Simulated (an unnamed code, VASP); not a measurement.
# MoSeS: VASP beside the unnamed code, part 2 of 2

Wanted: the spread between two codes on one cell, functional and k mesh. The cell is taken from a series of runs on this material, whose earlier steps may have relaxed, scaled, displaced or heated it; both programs get it as it stands.

VASP 6.6.1 and the unnamed code.

So far: The starting structure; the unnamed code: zone-centre phonons, PBEsol.

### 3. VASP: zone-centre phonons, PBEsol

Level of this step: PBEsol, no spin polarisation; plane waves and PAW (Mo_sv, S, Se) (VASP).

The same cell, functional and mesh now go to VASP, with its own data sets.

Lines of VASP's logs that name or quote its potential files are left out.

File INCAR:

```
SYSTEM = MoSeS
PREC = Accurate
ENCUT = 500
EDIFF = 1E-08
NELM = 120
ISMEAR = 0
SIGMA = 0.01
LREAL = .FALSE.
ALGO = Normal
GGA = PS
NBANDS = 19
LASPH = .TRUE.
LORBIT = 11
LWAVE = .FALSE.
LCHARG = .FALSE.
ISIF = 2
LDIPOL = .TRUE.
IDIPOL = 3
DIPOL = 0.5 0.5 0.328
LVHAR = .TRUE.
IBRION = 8
GGA_COMPAT = .FALSE.
EFERMI = MIDGAP
NELMDL = -8
KPAR = 2
```

File POSCAR:

```
MoSeS
1.0
    3.3632635976      0.0000000000      0.0000000000
   -1.6816317988      2.9126717151      0.0000000000
    0.0000000000      0.0000000000     30.4000000000
Mo S Se
1 1 1
Direct
    0.3333333333      0.6666666667      0.3297120774
    0.6666666666      0.3333333334      0.3781670908
    0.6666666666      0.3333333334      0.2756734632
```

File KPOINTS:

```
Automatic mesh
0
Gamma
12 12 1
0 0 0
```

PAW data sets: Mo_sv, S and Se (PBE family, release 64).

The run is started by

```sh
mpirun -np 2 vasp_std
```

Numbers of over 12 decimals in the logs are rounded to 6 here.

What it wrote:

```text
[banner, memory and clock lines left out]
running    2 mpi-ranks, on    1 nodes
 distrk:  each k-point on    1 cores,    2 groups
 distr:  one band on    1 cores,    1 groups

 POSCAR found type information on POSCAR MoS Se
 POSCAR found :  3 types and       3 ions
|                                                                             |
|               ----> ADVICE to this user running VASP <----                  |
|                                                                             |
|     You enforced a specific xc type in the INCAR file but a different       |
|     [... a line on the potential file left out ...]
|     I HOPE YOU KNOW WHAT YOU ARE DOING!                                     |
|                                                                             |

 LDA part: xc-table for (Slater+PW92), standard interpolation
 POSCAR, INCAR and KPOINTS ok, starting setup
 FFT: planning ... GRIDC
 FFT: planning ... GRID_SOFT
 FFT: planning ... GRID
 WAVECAR not read
 entering main loop
       N       E                     dE             d eps       ncg     rms          rms(c)
DAV:   1     0.147528895237E+03    0.14753E+03   -0.12298E+04  1010   0.975E+02
DAV:   2    -0.102130839552E+02   -0.15774E+03   -0.15391E+03  1021   0.207E+02
DAV:   3    -0.235664832334E+02   -0.13353E+02   -0.13304E+02   995   0.561E+01
DAV:   4    -0.237398179533E+02   -0.17333E+00   -0.17264E+00   917   0.705E+00
DAV:   5    -0.237430968886E+02   -0.32789E-02   -0.32782E-02   964   0.966E-01
DAV:   6    -0.237432098607E+02   -0.11297E-03   -0.11297E-03   979   0.165E-01
DAV:   7    -0.237432149555E+02   -0.50948E-05   -0.50945E-05   981   0.317E-02
DAV:   8    -0.237432152374E+02   -0.28194E-06   -0.28159E-06   995   0.695E-03    0.197E+01
DAV:   9    -0.227417599657E+02    0.10015E+01   -0.12298E+01   789   0.205E+01    0.694E+00
DAV:  10    -0.225098516318E+02    0.23191E+00   -0.63312E+00   799   0.140E+01    0.519E+00
DAV:  11    -0.222909473177E+02    0.21890E+00   -0.11928E+00   802   0.636E+00    0.120E+00
DAV:  12    -0.222892575940E+02    0.16897E-02   -0.43961E-02   928   0.131E+00    0.653E-01
DAV:  13    -0.222863553999E+02    0.29022E-02   -0.14345E-02   831   0.771E-01    0.145E-01
DAV:  14    -0.222859844257E+02    0.37097E-03   -0.95708E-04   898   0.182E-01    0.560E-02
[...]
DAV:  24    -0.222864288715E+02   -0.52806E-05   -0.11718E-07   769   0.104E-03    0.471E-04
DAV:  25    -0.222864313311E+02   -0.24596E-05   -0.39123E-08   777   0.456E-04    0.204E-04
DAV:  26    -0.222864331033E+02   -0.17722E-05   -0.34163E-08   722   0.393E-04    0.720E-05
DAV:  27    -0.222864337169E+02   -0.61357E-06   -0.41525E-09   783   0.242E-04    0.139E-04
DAV:  28    -0.222864339648E+02   -0.24790E-06    0.15556E-09   683   0.105E-04    0.296E-05
DAV:  29    -0.222864339999E+02   -0.35095E-07    0.29619E-09   539   0.486E-05    0.142E-05
DAV:  30    -0.222864340292E+02   -0.29368E-07    0.28978E-09   532   0.333E-05    0.971E-06
DAV:  31    -0.222864340347E+02   -0.54915E-08    0.30078E-09   511   0.215E-05
   1 F= -.22286434E+02 E0= -.22286434E+02  d E =0.000000E+00
 Linear response reoptimize wavefunctions to high precision
DAV:   1    -0.222864340361E+02   -0.14124E-08    0.30130E-09   551   0.115E-05
DAV:   2    -0.222864340361E+02    0.65484E-10    0.30406E-09   511   0.409E-06
DAV:   3    -0.222864340360E+02    0.30923E-10    0.30280E-09   511   0.195E-06
 Linear response DOF=           6
 Linear response progress:
  Degree of freedom:   1/  6
       N       E                     dE             d eps       ncg     rms          rms(c)
RMM:   1    -0.781909791074E+00   -0.78191E+00    0.37450E+00  3006   0.206E+01
RMM:   2    -0.577182124383E+00    0.20473E+00   -0.29130E-01  4244   0.370E+00    0.173E-01
RMM:   3    -0.576532773687E+00    0.64935E-03   -0.78763E-03  5677   0.559E-01    0.939E-02
RMM:   4    -0.575579424199E+00    0.95335E-03   -0.75540E-04  6432   0.171E-01    0.336E-02
RMM:   5    -0.575422140046E+00    0.15728E-03   -0.95100E-05  6608   0.521E-02    0.613E-03
[...]
RMM:   6    -0.703902687116E+00   -0.52705E-05   -0.33658E-04  1294   0.883E-02    0.528E-02
RMM:   7    -0.704215958972E+00   -0.31327E-03   -0.13130E-04  1334   0.466E-02    0.158E-02
RMM:   8    -0.704389879877E+00   -0.17392E-03   -0.23410E-05  1370   0.194E-02    0.699E-03
RMM:   9    -0.704627384061E+00   -0.23750E-03   -0.13433E-05  1200   0.131E-02    0.242E-03
RMM:  10    -0.704677810818E+00   -0.50427E-04   -0.76090E-07  1395   0.537E-03    0.183E-03
RMM:  11    -0.704767323310E+00   -0.89512E-04   -0.58367E-06  1297   0.568E-03    0.162E-03
RMM:  12    -0.704786816540E+00   -0.19493E-04   -0.10241E-06  1417   0.241E-03    0.562E-04
RMM:  13    -0.704801866250E+00   -0.15050E-04   -0.68552E-07  1292   0.241E-03    0.450E-04
RMM:  14    -0.704801573437E+00    0.29281E-06    0.37395E-07  1422   0.725E-04    0.250E-04
RMM:  15    -0.704798361048E+00    0.32124E-05   -0.17591E-07  1377   0.778E-04    0.968E-05
RMM:  16    -0.704793189227E+00    0.51718E-05   -0.23321E-08  1347   0.364E-04    0.585E-05
RMM:  17    -0.704788025179E+00    0.51640E-05   -0.16334E-07  1331   0.231E-04    0.472E-05
RMM:  18    -0.704785521254E+00    0.25039E-05   -0.11520E-09  1321   0.122E-04    0.219E-05
[...]
RMM:   7    -0.955120884622E-01   -0.93167E-05   -0.16854E-07  4889   0.144E-03    0.514E-04
RMM:   8    -0.955114200025E-01    0.66846E-06    0.97139E-08  5216   0.364E-04    0.174E-04
RMM:   9    -0.955109231260E-01    0.49688E-06   -0.35077E-08  5098   0.114E-04    0.739E-05
RMM:  10    -0.955102959385E-01    0.62719E-06   -0.22218E-08  4851   0.105E-04    0.177E-05
RMM:  11    -0.955104341300E-01   -0.13819E-06   -0.60511E-08  5445   0.452E-05    0.642E-06
RMM:  12    -0.955104815444E-01   -0.47414E-07    0.29045E-08  5289   0.338E-05    0.118E-06
RMM:  13    -0.955104796511E-01    0.18933E-08    0.92465E-09  5297   0.293E-05    0.709E-07
 first order change of Fermi-energy   0.17404E-03
 force on displaced ion       2 direction 1 :  -8.507  -0.000   0.000
 Linear response progress:
  Degree of freedom:   4/  6
       N       E                     dE             d eps       ncg     rms          rms(c)
RMM:   1    -0.190044532808E+00   -0.19004E+00   -0.24054E-01  1862   0.211E+00
RMM:   2    -0.145289363156E+00    0.44755E-01   -0.18886E-02  1186   0.725E-01    0.349E-01
RMM:   3    -0.141398642668E+00    0.38907E-02   -0.17514E-02  1221   0.440E-01    0.290E-01
[... 4 lines left out ...]
RMM:   8    -0.140757192309E+00   -0.11094E-03   -0.42424E-06  1169   0.830E-03    0.237E-03
RMM:   9    -0.140784862576E+00   -0.27670E-04   -0.79572E-07  1155   0.309E-03    0.180E-03
RMM:  10    -0.140865378837E+00   -0.80516E-04   -0.26414E-06  1213   0.462E-03    0.912E-04
RMM:  11    -0.140881257698E+00   -0.15879E-04   -0.60957E-07  1213   0.170E-03    0.350E-04
RMM:  12    -0.140891439331E+00   -0.10182E-04   -0.76801E-07  1251   0.125E-03    0.240E-04
RMM:  13    -0.140894820272E+00   -0.33809E-05   -0.81594E-07  1294   0.103E-03    0.134E-04
RMM:  14    -0.140896426085E+00   -0.16058E-05    0.65071E-09  1262   0.451E-04    0.696E-05
[...]
RMM:  20    -0.140892185348E+00    0.41474E-07   -0.10091E-09  1317   0.495E-05    0.121E-06
RMM:  21    -0.140892196122E+00   -0.10774E-07   -0.25639E-08  1311   0.455E-05    0.900E-07
RMM:  22    -0.140892217627E+00   -0.21505E-07    0.18161E-08  1266   0.431E-05    0.637E-07
RMM:  23    -0.140892253791E+00   -0.36164E-07   -0.24255E-08  1305   0.432E-05    0.315E-07
RMM:  24    -0.140892293659E+00   -0.39868E-07   -0.99229E-09  1345   0.430E-05    0.347E-07
RMM:  25    -0.140892309118E+00   -0.15459E-07   -0.71557E-09  1251   0.424E-05    0.256E-07
RMM:  26    -0.140892326326E+00   -0.17208E-07    0.16840E-08  1342   0.426E-05    0.121E-07
RMM:  27    -0.140892327874E+00   -0.15474E-08   -0.14453E-09  1228   0.423E-05    0.101E-07
 first order change of Fermi-energy  -0.24650E+00
 force on displaced ion       2 direction 3 :  -0.000  -0.000  -9.278
 Linear response progress:
  Degree of freedom:   5/  6
       N       E                     dE             d eps       ncg     rms          rms(c)
RMM:   1    -0.776034878549E-01   -0.77603E-01   -0.16620E-02  6909   0.128E+00
RMM:   2    -0.709834871472E-01    0.66200E-02   -0.68358E-03  4670   0.373E-01    0.885E-02
RMM:   3    -0.711147410648E-01   -0.13125E-03   -0.42057E-04  4917   0.767E-02    0.525E-02
RMM:   4    -0.712521912030E-01   -0.13745E-03   -0.56251E-05  4853   0.424E-02    0.708E-03
RMM:   5    -0.712272819307E-01    0.24909E-04   -0.51082E-06  5173   0.100E-02    0.210E-03
RMM:   6    -0.712245962739E-01    0.26857E-05   -0.19258E-07  5431   0.266E-03    0.729E-04
RMM:   7    -0.712262720032E-01   -0.16757E-05   -0.14539E-08  5032   0.695E-04    0.147E-04
RMM:   8    -0.712264371362E-01   -0.16513E-06    0.28195E-08  5116   0.234E-04    0.685E-05
RMM:   9    -0.712264610063E-01   -0.23870E-07    0.79441E-09  5161   0.101E-04    0.321E-05
RMM:  10    -0.712264691087E-01   -0.81024E-08    0.93994E-09  5306   0.585E-05    0.519E-06
 first order change of Fermi-energy   0.17487E-03
 force on displaced ion       3 direction 1 :  -7.903  -0.000  -0.000
 Linear response progress:
  Degree of freedom:   6/  6
       N       E                     dE             d eps       ncg     rms          rms(c)
RMM:   1    -0.153735063359E+00   -0.15374E+00   -0.10081E-01  1866   0.176E+00
RMM:   2    -0.122643681321E+00    0.31091E-01   -0.17610E-02  1221   0.611E-01    0.291E-01
RMM:   3    -0.118619982797E+00    0.40237E-02   -0.15911E-02  1225   0.371E-01    0.202E-01
[... 15 lines left out ...]
RMM:  19    -0.118028665741E+00    0.28772E-06   -0.56671E-09  1296   0.436E-05    0.553E-06
RMM:  20    -0.118028594279E+00    0.71462E-07    0.37431E-08  1328   0.368E-05    0.223E-06
RMM:  21    -0.118028601301E+00   -0.70220E-08    0.46073E-08  1247   0.253E-05    0.137E-06
 first order change of Fermi-energy  -0.85115E+00
 force on displaced ion       3 direction 3 :   0.000   0.000  -8.790
 Linear response finished
```

OUTCAR, selected parts (step 3):

```text
ion  position               nearest neighbor table
   1  0.333  0.667  0.330-   2 2.44   2 2.44   2 2.44   3 2.54   3 2.54   3 2.54
   2  0.667  0.333  0.378-   1 2.44   1 2.44   1 2.44
   3  0.667  0.333  0.276-   1 2.54   1 2.54   1 2.54

  LATTYP: Found a hexagonal cell.
 ALAT       =     3.3632635976
 C/A-ratio  =     9.0388395431

 Subroutine GETGRP returns: Found  6 space group operations
 (whereof  6 operations were pure point group operations)

The static configuration has the point symmetry C_3v.

 Found     19 irreducible k-points:

   k-points           NKPTS =     19   k-points in BZ     NKDIM =     19   number of bands    NBANDS=     19

   dimension x,y,z NGX =    28 NGY =   28 NGZ =  224
   dimension x,y,z NGXF=    56 NGYF=   56 NGZF=  448

   ENCUT  =  500.0 eV  36.75 Ry    6.06 a.u.   6.13  6.13 55.43*2*pi/ulx,y,z

   NELECT =      26.0000    total number of electrons

 k-points in reciprocal lattice and weights: Automatic mesh
   0.00000000  0.00000000  0.00000000       0.007
   0.08333333 -0.00000000  0.00000000       0.042
   0.16666667  0.00000000  0.00000000       0.042
   0.25000000  0.00000000  0.00000000       0.042
   0.33333333  0.00000000  0.00000000       0.042
   0.41666667  0.00000000  0.00000000       0.042
   0.50000000  0.00000000  0.00000000       0.021
   0.08333333  0.08333333  0.00000000       0.042
   0.16666667  0.08333333  0.00000000       0.083
[...]
0.33333333  0.25000000  0.00000000       0.083
   0.33333333  0.33333333  0.00000000       0.014

 dipolmoment           0.000000      0.000000      0.035937 electrons x Angstroem

 average (electrostatic) potential at core
       1 -84.9084       2 -94.6591       3 -61.3440

  Total       -3.9520933     -3.9520933      0.0614807      0.0000000      0.0000000     -0.0000000
  in kB      -21.2623736    -21.2623736      0.3307680      0.0000000      0.0000000     -0.0000000
  external PRESSURE =     -14.0646597 kB  Pullay stress =       0.0000000 kB

  energy-cutoff  :      500.00
  volume of cell :      297.80
      direct lattice vectors                 reciprocal lattice vectors
     3.363263598  0.000000000  0.000000000     0.297330248  0.171663699  0.000000000
    -1.681631799  2.912671715  0.000000000     0.000000000  0.343327398  0.000000000
     0.000000000  0.000000000 30.400000000     0.000000000  0.000000000  0.032894737

 POSITION                                       TOTAL-FORCE (eV/Angst)
 -----------------------------------------------------------------------------------
     -0.00000      1.94178     10.02325        -0.000000      0.000000      0.034218
      1.68163      0.97089     11.49628         0.000000     -0.000000      0.006690
      1.68163      0.97089      8.38047        -0.000000      0.000000     -0.040908
 -----------------------------------------------------------------------------------
    total drift:                                0.000001     -0.000000     -0.000230

 Eigenvectors and eigenvalues of the dynamical matrix
 ----------------------------------------------------

   1 f  =   13.411292 THz    84.265630 2PiTHz  447.352536 cm-1    55.464621 meV
             X         Y         Z           dx          dy          dz
     -0.000000  1.941781 10.023247     0.000000    0.000000    0.877274
      1.681632  0.970891 11.496280    -0.000000   -0.000000   -0.469625
      1.681632  0.970891  8.380473    -0.000000    0.000000   -0.099204

   2 f  =    9.868974 THz    62.008592 2PiTHz  329.193534 cm-1    40.814778 meV
             X         Y         Z           dx          dy          dz
     -0.000000  1.941781 10.023247    -0.625426   -0.000002    0.000000
      1.681632  0.970891 11.496280     0.751414    0.000003    0.000000
      1.681632  0.970891  8.380473     0.210283    0.000001   -0.000000

   3 f  =    9.868974 THz    62.008592 2PiTHz  329.193534 cm-1    40.814778 meV
             X         Y         Z           dx          dy          dz
     -0.000000  1.941781 10.023247     0.000002   -0.625426    0.000000
      1.681632  0.970891 11.496280    -0.000003    0.751414   -0.000000
      1.681632  0.970891  8.380473    -0.000001    0.210283   -0.000000

   4 f  =    9.232431 THz    58.009077 2PiTHz  307.960761 cm-1    38.182251 meV
             X         Y         Z           dx          dy          dz
     -0.000000  1.941781 10.023247     0.000000    0.000000    0.286539
      1.681632  0.970891 11.496280    -0.000000   -0.000000    0.678211
      1.681632  0.970891  8.380473     0.000000   -0.000000   -0.676702

   5 f  =    5.925509 THz    37.231073 2PiTHz  197.653714 cm-1    24.505926 meV
             X         Y         Z           dx          dy          dz
     -0.000000  1.941781 10.023247    -0.381475   -0.000002    0.000000
      1.681632  0.970891 11.496280    -0.529547   -0.000002   -0.000000
      1.681632  0.970891  8.380473     0.757666    0.000003    0.000000

   6 f  =    5.925509 THz    37.231073 2PiTHz  197.653714 cm-1    24.505926 meV
             X         Y         Z           dx          dy          dz
     -0.000000  1.941781 10.023247     0.000002   -0.381475   -0.000000
      1.681632  0.970891 11.496280     0.000002   -0.529547   -0.000000
      1.681632  0.970891  8.380473    -0.000003    0.757666    0.000000

   7 f/i=    0.001963 THz     0.012331 2PiTHz    0.065463 cm-1     0.008116 meV
             X         Y         Z           dx          dy          dz
     -0.000000  1.941781 10.023247    -0.680111   -0.027710   -0.000000
      1.681632  0.970891 11.496280    -0.393320   -0.016025   -0.000000
      1.681632  0.970891  8.380473    -0.617326   -0.025152   -0.000000

   8 f/i=    0.001963 THz     0.012331 2PiTHz    0.065463 cm-1     0.008116 meV
             X         Y         Z           dx          dy          dz
     -0.000000  1.941781 10.023247    -0.027710    0.680111   -0.000000
      1.681632  0.970891 11.496280    -0.016025    0.393320    0.000000
      1.681632  0.970891  8.380473    -0.025152    0.617326    0.000000

   9 f/i=    5.054223 THz    31.756622 2PiTHz  168.590742 cm-1    20.902579 meV
             X         Y         Z           dx          dy          dz
     -0.000000  1.941781 10.023247    -0.000000   -0.000000    0.385078
      1.681632  0.970891 11.496280    -0.000000   -0.000000    0.565227
      1.681632  0.970891  8.380473    -0.000000   -0.000000    0.729543

 ELASTIC MODULI CONTR FROM IONIC RELAXATION (kBar)
 Direction    XX          YY          ZZ          XY          YZ          ZX
 --------------------------------------------------------------------------------
 XX         -62.2993    -45.6916   -156.3175      0.0000     -0.0327     -0.0000
 YY         -45.6916    -62.2993   -156.3175      0.0000      0.0327     -0.0000
 ZZ        -156.3175   -156.3175   -464.7134      0.0000      0.0000      0.0000
 XY           0.0000      0.0000      0.0000     -8.3039     -0.0000     -0.4534
 YZ          -0.0327      0.0327      0.0000     -0.0000   -222.8639      0.0000
 ZX          -0.0000     -0.0000      0.0000     -0.4534      0.0000   -179.0030
 --------------------------------------------------------------------------------

 vacuum level on the upper side and lower side of the slab         2.660         1.996
```

This run has no spin polarisation, so a moment on Mo, if there is one, isn't seen. The gap is read on the k-mesh alone, so it is an upper bound where the band edges lie off the mesh. Energies printed during the response cycles are not total energies of the cell. The PAW data sets were made with PBE, which is usual practice but a small mismatch for other functionals.

### 4. Comparison

Known differences besides the potentials themselves: fixed occupations in the unnamed code, narrow Gaussian smearing in VASP; the unnamed code cuts the interaction across the vacuum, VASP repeats the sheet with a dipole correction (LDIPOL); the data sets hold 36 valence electrons in the unnamed code (on its PAW soft_1 files) and 26 in VASP; the cutoff is 420 eV in the unnamed code and 500 eV in VASP; the unnamed code makes its cores anew for this functional, VASP keeps those of its PBE data sets. Total energies have different zeros and are not compared.

The two programs side by side:

```csv
quantity,unnamed code,VASP,difference
frequency 1 of the sorted lists (cm⁻¹),0.0,-168.6,+168.6
```

That frequency is where the two lists differ most. Here are all the zone-centre modes by rising frequency (cm⁻¹; imaginary ones negative). Three are rigid translations and should lie at zero:

```csv
program,modes
unnamed code,"0.0, 0.0, 0.0, 197.3, 197.3, 286.2, 329.2, 329.2, 418.9"
VASP,"-168.6, -0.1, -0.1, 197.7, 197.7, 308.0, 329.2, 329.2, 447.4"
```

Not compared: the zone-centre modes one by one (VASP has an acoustic mode far from zero). Where the cell holds vacuum, a pressure given here is an average over it and none of the material.

### 5. Results

| Quantity | Value |
| --- | --- |
| difference in frequency 1 of the sorted lists (zone-centre phonons, PBEsol) | 169 cm⁻¹ |

What this shows: The difference in frequency 1 of the sorted lists is 169 cm⁻¹ (zone-centre phonons, PBEsol). The data sets hold unlike numbers of valence electrons (36 in the unnamed code and 26 in VASP), so part of the differences may come from the potentials. What causes the difference of the zone-centre phonons, PBEsol pair stays open here. Such differences can come from data sets, numerical settings and the points named under the comparisons, not from the functional's error against experiment.

### Rerun: the dipole correction in a response run

The input of VASP's phonon run in step 3 combines linear response (IBRION = 8) with the dipole correction (LDIPOL). VASP doesn't warn of that, but in this version the combination can spoil the modes that move atoms along the normal. The modes show it: a free slab can be moved in any direction at no cost, so three of them must be zero, yet only two lie within 10 cm⁻¹ of zero.

The rerun leaves the dipole correction out. Changes to INCAR:

```diff
-LDIPOL = .TRUE.
-IDIPOL = 3
-DIPOL = 0.5 0.5 0.328
-LVHAR = .TRUE.
```

VASP rounds the bands to 24 for these ranks. The runs side by side:

| run | LDIPOL |
| --- | --- |
| first run | on |
| rerun | off |
| finite displacements | on |

The modes in cm⁻¹, with imaginary ones negative and each column sorted, so that a row need not be the same vibration throughout:

| no. | first run | rerun | finite displacements | unnamed code, unchanged |
| --- | --- | --- | --- | --- |
| 1 | -168.6 | -0.1 | -0.1 | 0.0 |
| 2 | -0.1 | -0.1 | 0.0 | 0.0 |
| 3 | -0.1 | -0.1 | 0.0 | 0.0 |
| 4 | 197.7 | 197.7 | 197.7 | 197.3 |
| 5 | 197.7 | 197.7 | 197.7 | 197.3 |
| 6 | 308.0 | 287.3 | 287.2 | 286.2 |
| 7 | 329.2 | 329.2 | 329.2 | 329.2 |
| 8 | 329.2 | 329.2 | 329.2 | 329.2 |
| 9 | 447.4 | 419.1 | 419.0 | 418.9 |

Finite displacements (IBRION = 6) are an independent check, and do work with the dipole correction. Row by row, the rerun and that check differ by at most 0.1 cm⁻¹. The first run was on 2 MPI ranks of Intel Xeon Platinum 8259CL at 2.50GHz (Skylake/Cascade Lake), shared host. The new runs used another build of VASP 6.6.1, on 16 MPI ranks of AMD EPYC (Zen 3) in a virtual machine, shared host.

Row by row, the first run and the rerun differ most at no. 1 (-168.6 against -0.1 cm⁻¹), no. 6 (308.0 against 287.3 cm⁻¹) and no. 9 (447.4 against 419.1 cm⁻¹). Row by row, the rerun and the unnamed code differ by at most 1.1 cm⁻¹. These values supersede the first ones. Other numbers and conclusions above still rest on the first settings, and may be off too.

[Lines on the potential files, build, host, timing and source positions are cut from VASP's logs without a mark.]

[Logs are printed without paths, hosts, clocks, repeated set-up lines and the standing remarks that a program may print on its own settings, such as how far it seeks lower states.]

[Hosts, paths, dates, database ids (printed as entryN), source tags and the programs' standing remarks are cut or masked in the printed files.]

[VASP runs that did not converge can be left out without a line of their own.]
